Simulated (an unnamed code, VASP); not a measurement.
# SiC (Moissanite 3C) in two plane-wave programs

Wanted: the spread between two codes on one cell, functional and k mesh. The cell is taken from a series of runs on this material, whose earlier steps may have relaxed, scaled, displaced or heated it; both programs get it as it stands.

Main program and level: unnamed code; plane waves, with VASP 6.6.1 beside it; G0W0 gap at PBE0 form with 90 % exact exchange.

## (1) Starting point

It takes space group F-43m (No. 216, cubic). Conventional cell: a = 4.358 Å, b = 4.358 Å, c = 4.358 Å, α = 90.00°, β = 90.00°, γ = 90.00°. Si has 4 C at 1.89 Å nearest. C has 4 Si at 1.89 Å nearest. Farther neighbours are not listed.

As a file:

```xyz
2
Lattice="0.0000 2.1790 2.1790 2.1790 0.0000 2.1790 2.1790 2.1790 0.0000" Properties=species:S:1:pos:R:3 pbc="T T T"
Si    0.0000    0.0000    0.0000
C     1.0895    1.0895    1.0895
```

## (2) VASP: G0W0 gap, PBE0 form with 90 % exact exchange

Quasiparticle shifts depend on high empty states and on the cores, so they are the hardest test of two PAW sets.

Lines of VASP's logs that name or quote its potential files are left out.

The run reads the wave functions of an earlier VASP run, which isn't shown here.

INCAR

```
SYSTEM = SiC
PREC = Accurate
ENCUT = 440
ISMEAR = 0
SIGMA = 0.01
LREAL = .FALSE.
LHFCALC = .TRUE.
AEXX = 0.25
GGA = PE
LASPH = .TRUE.
NBANDS = 96
PRECFOCK = Fast
ALGO = EVGW0
NELMGW = 1
ENCUTGW = 150
NOMEGA = 64
NBANDSGW = 16
LWAVE = .FALSE.
LCHARG = .FALSE.
```

POSCAR

```
SiC
1.0
    0.0000000000      2.1790000000      2.1790000000
    2.1790000000      0.0000000000      2.1790000000
    2.1790000000      2.1790000000      0.0000000000
Si C
1 1
Direct
    0.0000000000      0.0000000000      0.0000000000
    0.2500000000      0.2500000000      0.2500000000
```

KPOINTS

```
Automatic mesh
0
Gamma
8 8 8
0 0 0
```

Potentials, in the order of the species: Si_GW and C_GW (PBE family, release 64).

The run is started by

```
mpirun -np 8 vasp_std
```

Numbers of over 12 decimals in the logs are rounded to 6 here.

Output:

```text
[banner, memory and clock lines left out]
running    8 mpi-ranks, on    1 nodes
 distrk:  each k-point on    8 cores,    1 groups
 distr:  one band on    1 cores,    8 groups

 POSCAR found type information on POSCAR SiC
 POSCAR found :  2 types and       2 ions
|                                                                             |
|           W    W    AA    RRRRR   N    N  II  N    N   GGGG   !!!           |
|           W    W   A  A   R    R  NN   N  II  NN   N  G    G  !!!           |
|           W    W  A    A  R    R  N N  N  II  N N  N  G       !!!           |
|           W WW W  AAAAAA  RRRRR   N  N N  II  N  N N  G  GGG   !            |
|           WW  WW  A    A  R   R   N   NN  II  N   NN  G    G                |
|           W    W  A    A  R    R  N    N  II  N    N   GGGG   !!!           |
|                                                                             |
|     For optimal performance we recommend to set                             |
|       NCORE = 2 up to number-of-cores-per-socket                            |
|     NCORE specifies how many cores store one orbital (NPAR=cpu/NCORE).      |
|     This setting can greatly improve the performance of VASP for DFT.       |
|     The default, NCORE=1 might be grossly inefficient on modern             |
|     multi-core architectures or massively parallel machines. Do your [...]  |
|     Unfortunately you need to use the default for GW and RPA                |
|     calculations (for HF NCORE is supported but not extensively tested      |
|     yet).                                                                   |
|                                                                             |

|                                                                             |
|           W    W    AA    RRRRR   N    N  II  N    N   GGGG   !!!           |
|           W    W   A  A   R    R  NN   N  II  NN   N  G    G  !!!           |
|           W    W  A    A  R    R  N N  N  II  N N  N  G       !!!           |
|           W WW W  AAAAAA  RRRRR   N  N N  II  N  N N  G  GGG   !            |
|           WW  WW  A    A  R   R   N   NN  II  N   NN  G    G                |
|           W    W  A    A  R    R  N    N  II  N    N   GGGG   !!!           |
|                                                                             |
|     The default for ENCUTGWSOFT is different in this version of VASP.       |
|     please manually set ENCUTGWSOFT =150 in the INCAR file.                 |
|                                                                             |

 LDA part: xc-table for (Slater+PW92), standard interpolation
 found WAVECAR, reading the header
 POSCAR, INCAR and KPOINTS ok, starting setup
 FFT: planning ... GRIDC
 FFT: planning ... GRID_SOFT
 FFT: planning ... GRID
 reading WAVECAR
 the WAVECAR file was read successfully
 initial charge from wavefunction

 The Fermi energy was updated, please check that it is located mid-gap
 values below the HOMO (VB) or above the LUMO (CB) will cause erroneous energies
 E-fermi :   8.2547

 calculate exact exchange contribution
 the WAVEDER file was read successfully
energies w=
    0.000    0.000    0.645    0.000    1.288    0.000    1.928    0.000
    2.564    0.000    3.195    0.000    3.819    0.000    4.436    0.000
    5.045    0.000    5.646    0.000    6.239    0.000    6.824    0.000
    7.400    0.000    7.969    0.000    8.531    0.000    9.086    0.000
    9.635    0.000   10.180    0.000   10.720    0.000   11.257    0.000
   11.793    0.000   12.327    0.000   12.862    0.000   13.398    0.000
   13.937    0.000   14.481    0.000   15.030    0.000   15.586    0.000
   16.152    0.000   16.729    0.000   17.318    0.000   17.923    0.000
   18.545    0.000   19.187    0.000   19.852    0.000   20.544    0.000
   21.266    0.000   22.022    0.000   22.818    0.000   23.657    0.000
   24.549    0.000   25.499    0.000   26.516    0.000   27.610    0.000
   28.795    0.000   30.084    0.000   31.496    0.000   33.051    0.000
   34.778    0.000   36.710    0.000   38.889    0.000   41.369    0.000
   44.222    0.000   47.541    0.000   51.455    0.000   56.142    0.000
   61.854    0.000   68.972    0.000   78.079    0.000   90.136    0.000
  106.830    0.000  131.432    0.000  171.219    0.000  246.320    0.000
 responsefunction array rank=      96
 LDA part: xc-table for (Slater+PW92), standard interpolation

 allocating   8 responsefunctions rank=    96
 shmem allocating  64 responsefunctions rank=    96
 response function shared by NCSHMEM nodes    1
 Doing            8  frequencies on each core in blocks of           64
NQ=   1    0.0000    0.0000    0.0000,
|.........|.........|.........|.........|.........|.........|.........|.........
 performed        465000 updates of chi_q(r,r)
 total number of BLAS operations         15.75 Gflops
NQ=   2    0.1250    0.0000    0.0000,
|.........|.........|.........|.........|.........|.........|.........|.........
 performed       1357000 updates of chi_q(r,r)
 total number of BLAS operations         64.96 Gflops
NQ=   3    0.2500    0.0000    0.0000,
|.........|.........|.........|.........|.........|.........|.........|.........
 performed       2249000 updates of chi_q(r,r)
 total number of BLAS operations        114.17 Gflops
NQ=   4    0.3750    0.0000    0.0000,
|.........|.........|.........|.........|.........|.........|.........|.........
 performed       3141000 updates of chi_q(r,r)
 total number of BLAS operations        170.75 Gflops
NQ=   5    0.5000    0.0000    0.0000,
|.........|.........|.........|.........|.........|.........|.........|.........
 performed       3861000 updates of chi_q(r,r)
 total number of BLAS operations        217.47 Gflops
NQ=   6    0.1250    0.1250    0.0000,
|.........|.........|.........|.........|.........|.........|.........|.........
 performed       4729000 updates of chi_q(r,r)
 total number of BLAS operations        263.05 Gflops
NQ=   7    0.2500    0.1250    0.0000,
|.........|.........|.........|.........|.........|.........|.........|.........
 performed       6248000 updates of chi_q(r,r)
 total number of BLAS operations        348.82 Gflops
NQ=   8    0.3750    0.1250    0.0000,
|.........|.........|.........|.........|.........|.........|.........|.........
 performed       7767000 updates of chi_q(r,r)
 total number of BLAS operations        436.66 Gflops
NQ=   9    0.5000    0.1250    0.0000,
|.........|.........|.........|.........|.........|.........|.........|.........
 performed       9286000 updates of chi_q(r,r)
 total number of BLAS operations        524.49 Gflops
NQ=  10   -0.3750    0.1250    0.0000,
|.........|.........|.........|.........|.........|.........|.........|.........
 performed      10805000 updates of chi_q(r,r)
 total number of BLAS operations        610.27 Gflops
NQ=  11   -0.2500    0.1250    0.0000,
|.........|.........|.........|.........|.........|.........|.........|.........
 performed      12324000 updates of chi_q(r,r)
 total number of BLAS operations        694.02 Gflops
NQ=  12   -0.1250    0.1250    0.0000,
|.........|.........|.........|.........|.........|.........|.........|.........
 performed      13548000 updates of chi_q(r,r)
 total number of BLAS operations        758.30 Gflops
NQ=  13    0.2500    0.2500    0.0000,
|.........|.........|.........|.........|.........|.........|.........|.........
 performed      14416000 updates of chi_q(r,r)
 total number of BLAS operations        807.32 Gflops
NQ=  14    0.3750    0.2500    0.0000,
|.........|.........|.........|.........|.........|.........|.........|.........
 performed      15935000 updates of chi_q(r,r)
 total number of BLAS operations        897.23 Gflops
NQ=  15    0.5000    0.2500    0.0000,
|.........|.........|.........|.........|.........|.........|.........|.........
 performed      17454000 updates of chi_q(r,r)
 total number of BLAS operations        993.53 Gflops
NQ=  16   -0.3750    0.2500    0.0000,
|.........|.........|.........|.........|.........|.........|.........|.........
 performed      18973000 updates of chi_q(r,r)
 total number of BLAS operations       1087.67 Gflops
NQ=  17   -0.2500    0.2500    0.0000,
|.........|.........|.........|.........|.........|.........|.........|.........
 performed      20197000 updates of chi_q(r,r)
 total number of BLAS operations       1165.28 Gflops
NQ=  18    0.3750    0.3750    0.0000,
|.........|.........|.........|.........|.........|.........|.........|.........
 performed      21065000 updates of chi_q(r,r)
 total number of BLAS operations       1219.07 Gflops
NQ=  19    0.5000    0.3750    0.0000,
|.........|.........|.........|.........|.........|.........|.........|.........
 performed      22584000 updates of chi_q(r,r)
 total number of BLAS operations       1313.22 Gflops
NQ=  20   -0.3750    0.3750    0.0000,
|.........|.........|.........|.........|.........|.........|.........|.........
 performed      23808000 updates of chi_q(r,r)
 total number of BLAS operations       1387.38 Gflops
NQ=  21    0.5000    0.5000    0.0000,
|.........|.........|.........|.........|.........|.........|.........|.........
 performed      24445000 updates of chi_q(r,r)
 total number of BLAS operations       1430.57 Gflops
NQ=  22    0.3750    0.2500    0.1250,
|.........|.........|.........|.........|.........|.........|.........|.........
 performed      26136000 updates of chi_q(r,r)
 total number of BLAS operations       1528.35 Gflops
NQ=  23    0.5000    0.2500    0.1250,
|.........|.........|.........|.........|.........|.........|.........|.........
 performed      28085000 updates of chi_q(r,r)
 total number of BLAS operations       1643.71 Gflops
NQ=  24   -0.3750    0.2500    0.1250,
|.........|.........|.........|.........|.........|.........|.........|.........
 performed      29666000 updates of chi_q(r,r)
 total number of BLAS operations       1746.16 Gflops
NQ=  25    0.5000    0.3750    0.1250,
|.........|.........|.........|.........|.........|.........|.........|.........
 performed      31357000 updates of chi_q(r,r)
 total number of BLAS operations       1843.94 Gflops
NQ=  26   -0.3750    0.3750    0.1250,
|.........|.........|.........|.........|.........|.........|.........|.........
 performed      33306000 updates of chi_q(r,r)
 total number of BLAS operations       1975.96 Gflops
NQ=  27   -0.2500    0.3750    0.1250,
|.........|.........|.........|.........|.........|.........|.........|.........
 performed      34887000 updates of chi_q(r,r)
 total number of BLAS operations       2078.41 Gflops
NQ=  28   -0.3750    0.5000    0.1250,
|.........|.........|.........|.........|.........|.........|.........|.........
 performed      36114000 updates of chi_q(r,r)
 total number of BLAS operations       2154.47 Gflops
NQ=  29   -0.2500    0.5000    0.2500,
|.........|.........|.........|.........|.........|.........|.........|.........
 performed      36970000 updates of chi_q(r,r)
 total number of BLAS operations       2202.80 Gflops
 resolving degeneracies of screened two electron integrals

 calculate QP shifts <psi_nk| G(iteration)W_0 |psi_nk>: iteration 1
 entering main loop
```

Parts of OUTCAR (step 2):

```text
ion  position               nearest neighbor table
   1  0.000  0.000  0.000-   2 1.89   2 1.89   2 1.89   2 1.89
   2  0.250  0.250  0.250-   1 1.89   1 1.89   1 1.89   1 1.89

  LATTYP: Found a face centered cubic cell.
 ALAT       =     4.3580000000

 Subroutine GETGRP returns: Found 24 space group operations
 (whereof 24 operations were pure point group operations)

The static configuration has the point symmetry T_d .

 Found     29 irreducible k-points:

   k-points           NKPTS =     29   k-points in BZ     NKDIM =    512   number of bands    NBANDS=     96

   dimension x,y,z NGX =    24 NGY =   24 NGZ =   24
   dimension x,y,z NGXF=    48 NGYF=   48 NGZF=   48

   ENCUT  =  440.0 eV  32.34 Ry    5.69 a.u.   5.27  5.27  5.27*2*pi/ulx,y,z

   NELECT =       8.0000    total number of electrons

  energy-cutoff  :      440.00
  volume of cell :       20.69
      direct lattice vectors                 reciprocal lattice vectors
     0.000000000  2.179000000  2.179000000    -0.229463056  0.229463056  0.229463056
     2.179000000  0.000000000  2.179000000     0.229463056 -0.229463056  0.229463056
     2.179000000  2.179000000  0.000000000     0.229463056  0.229463056 -0.229463056

 k-points in reciprocal lattice and weights: Automatic mesh
   0.00000000  0.00000000  0.00000000       0.002
   0.12500000  0.00000000  0.00000000       0.016
   0.25000000  0.00000000  0.00000000       0.016
   0.37500000  0.00000000  0.00000000       0.016
   0.50000000  0.00000000  0.00000000       0.008
   0.12500000  0.12500000  0.00000000       0.012
   0.25000000  0.12500000  0.00000000       0.047
   0.37500000  0.12500000  0.00000000       0.047
   0.50000000  0.12500000  0.00000000       0.047
[...]
-0.37500000  0.50000000  0.12500000       0.023
  -0.25000000  0.50000000  0.25000000       0.012

 E-fermi :   8.2547

 QP shifts <psi_nk| G(iteration)W_0 |psi_nk>: iteration 1
 for sc-GW calculations column KS-energies equals QP-energies in previous step
 and V_xc(KS)=  KS-energies - (<T + V_ion + V_H > + <T+V_H+V_ion>^1  + <V_x>^1)
 k-point   1 :       0.0000    0.0000    0.0000
  band No.  KS-energies  QP-energies   sigma(KS)   V_xc(KS)     V^pw_x(r,r')   Z            occupation Imag(sigma)
      1     -10.2591      -9.6829     -14.6342     -15.3977     -21.7347       0.7547       2.0000       1.1720
      2       6.7779       6.8535     -15.6726     -15.7649     -17.4545       0.8198       2.0000       0.0428
      3       6.7779       6.8535     -15.6726     -15.7649     -17.4545       0.8198       2.0000       0.0428
      4       6.7779       6.8535     -15.6726     -15.7649     -17.4545       0.8198       2.0000       0.0428
      5      15.0467      14.9265     -12.1252     -11.9771      -7.2199       0.8121       0.0000      -0.0752
      6      16.1085      16.0400     -10.5415     -10.4584      -5.7331       0.8236       0.0000      -0.0733
      7      16.1085      16.0400     -10.5415     -10.4584      -5.7331       0.8236       0.0000      -0.0733
      8      16.1085      16.0400     -10.5415     -10.4584      -5.7331       0.8236       0.0000      -0.0733
    ...

 k-point   2 :       0.1250    0.0000    0.0000
  band No.  KS-energies  QP-energies   sigma(KS)   V_xc(KS)     V^pw_x(r,r')   Z            occupation Imag(sigma)
      1      -9.9283      -9.3541     -14.6549     -15.4139     -21.6763       0.7565       2.0000       1.1287
      2       5.1511       5.2065     -15.2295     -15.2978     -17.3380       0.8127       2.0000       0.0480
      3       6.5570       6.6282     -15.5955     -15.6824     -17.4163       0.8186       2.0000       0.0431
      4       6.5570       6.6282     -15.5955     -15.6824     -17.4163       0.8186       2.0000       0.0431
      5      15.2583      15.1474     -11.4077     -11.2722      -6.5866       0.8184       0.0000      -0.0734
      6      16.4974      16.4239     -10.6129     -10.5234      -5.6957       0.8207       0.0000      -0.0774
      7      16.4974      16.4239     -10.6129     -10.5234      -5.6957       0.8207       0.0000      -0.0774
      8      16.7299      16.6616     -11.6001     -11.5159      -6.5568       0.8110       0.0000      -0.0822
    ...

 k-point   3 :       0.2500    0.0000    0.0000
  band No.  KS-energies  QP-energies   sigma(KS)   V_xc(KS)     V^pw_x(r,r')   Z            occupation Imag(sigma)
      1      -8.9610      -8.3919     -14.7336     -15.4839     -21.5313       0.7585       2.0000       1.0043
      2       2.0348       2.1107     -14.7240     -14.8200     -17.6884       0.7904       2.0000       0.0780
      3       6.1105       6.1728     -15.4883     -15.5645     -17.4051       0.8166       2.0000       0.0441
      4       6.1105       6.1728     -15.4883     -15.5645     -17.4051       0.8166       2.0000       0.0441
      5      14.7252      14.6278     -11.1569     -11.0388      -6.4959       0.8244       0.0000      -0.0678
      6      16.7635      16.6739     -10.4894     -10.3799      -5.4940       0.8192       0.0000      -0.0816
      7      16.7635      16.6739     -10.4894     -10.3799      -5.4940       0.8192       0.0000      -0.0816
      8      18.4189      18.2933     -11.8532     -11.6951      -6.2430       0.7940       0.0000      -0.1189
    ...

 k-point   4 :       0.3750    0.0000    0.0000
  band No.  KS-energies  QP-energies   sigma(KS)   V_xc(KS)     V^pw_x(r,r')   Z            occupation Imag(sigma)
      1      -7.4950      -6.9497     -14.9899     -15.7114     -21.4563       0.7558       2.0000       0.8178
      2      -0.9910      -0.8272     -14.2069     -14.4203     -18.0741       0.7674       2.0000       0.1632
      3       5.7474       5.8030     -15.4418     -15.5099     -17.4471       0.8159       2.0000       0.0449
      4       5.7474       5.8030     -15.4418     -15.5099     -17.4471       0.8159       2.0000       0.0449
      5      14.2872      14.1966     -11.2326     -11.1230      -6.6614       0.8268       0.0000      -0.0648
      6      16.2810      16.1815     -10.2217     -10.1010      -5.3500       0.8243       0.0000      -0.0778
      7      16.2810      16.1815     -10.2217     -10.1010      -5.3500       0.8243       0.0000      -0.0778
      8      19.0960      18.8606     -10.9836     -10.6850      -5.1129       0.7881       0.0000      -0.1464
    ...

[... 4 further parts left out ...]
```

## Correction: the share of exact exchange, and the frequency grid

The two programs did not start from the same functional. The comparison was meant to have 90 % exact exchange, as the headings say and as the unnamed code was given, but the INCAR of VASP's run of step 2 has AEXX = 0.25. That is a valid input, so VASP had no reason to object, and the first comparison says nothing about the programs. The ground state, the empty bands and the GW step all have to be run again with the right share.

The frequency grid is coarse too. NOMEGA = 64 has to cover frequencies up to 246 eV, and near 10 eV its points are 0.54 eV apart. A coarse grid also brings a wide broadening, because the default CSHIFT goes as OMEGAMAX/NOMEGA, and that shifts the quasiparticle levels.

The rerun takes more frequencies, sets the end of the grid's dense part (OMEGAMAX), and fixes CSHIFT so that grid and broadening can be tested one at a time. After a fresh ground state and empty bands, the GW step runs with these changes:

```diff
-AEXX = 0.25
+AEXX = 0.9
-NOMEGA = 64
+NOMEGA = 384
+MAXMEM = 1400
+OMEGAMAX = 30
+CSHIFT = 0.2
```

MAXMEM only caps each rank's memory. One finer run alone wouldn't show convergence, so it is part of a series:

| run | NOMEGA | OMEGAMAX (eV) | CSHIFT (eV) | spacing near 10 eV (eV) | gap (eV) |
| --- | --- | --- | --- | --- | --- |
| first run | 64 | default | default | 0.54 | 2.726 |
| with AEXX mended | 64 | default | default | 0.70 | 3.986 |
| test | 192 | 30 | 0.4 | 0.30 | 3.985 |
| test | 192 | 30 | 0.2 | 0.30 | 3.976 |
| rerun | 384 | 30 | 0.2 | 0.15 | 3.976 |

Doubling the grid from 192 to 384 points moves the gap by under 1 meV. Halving the broadening from 0.4 to 0.2 eV moves it by 9 meV. That leaves about 0.02 eV of doubt from the frequency integration. The first run was on 8 MPI ranks of Intel Xeon 6975P-C (Granite Rapids), shared host. The new runs used another build of VASP 6.6.1, on 8 MPI ranks of AMD EPYC (Zen 4) in a virtual machine, shared host.

The quasiparticle gap on this mesh is 3.98 eV, not 2.73 eV: the first set-up put it 1.25 eV (31 %) too low. The smallest direct gap goes from 6.29 to 7.76 eV. The reruns keep the bands, response cutoff and k mesh of the first, so they say nothing about convergence in those.

[end of part 1 of 2]

[Lines on the potential files, build, host, timing and source positions are cut from VASP's logs without a mark.]

[Logs are printed without paths, hosts, clocks, repeated set-up lines and the standing remarks that a program may print on its own settings, such as how far it seeks lower states.]

[Hosts, paths, dates, database ids (printed as entryN), source tags and the programs' standing remarks are cut or masked in the printed files.]
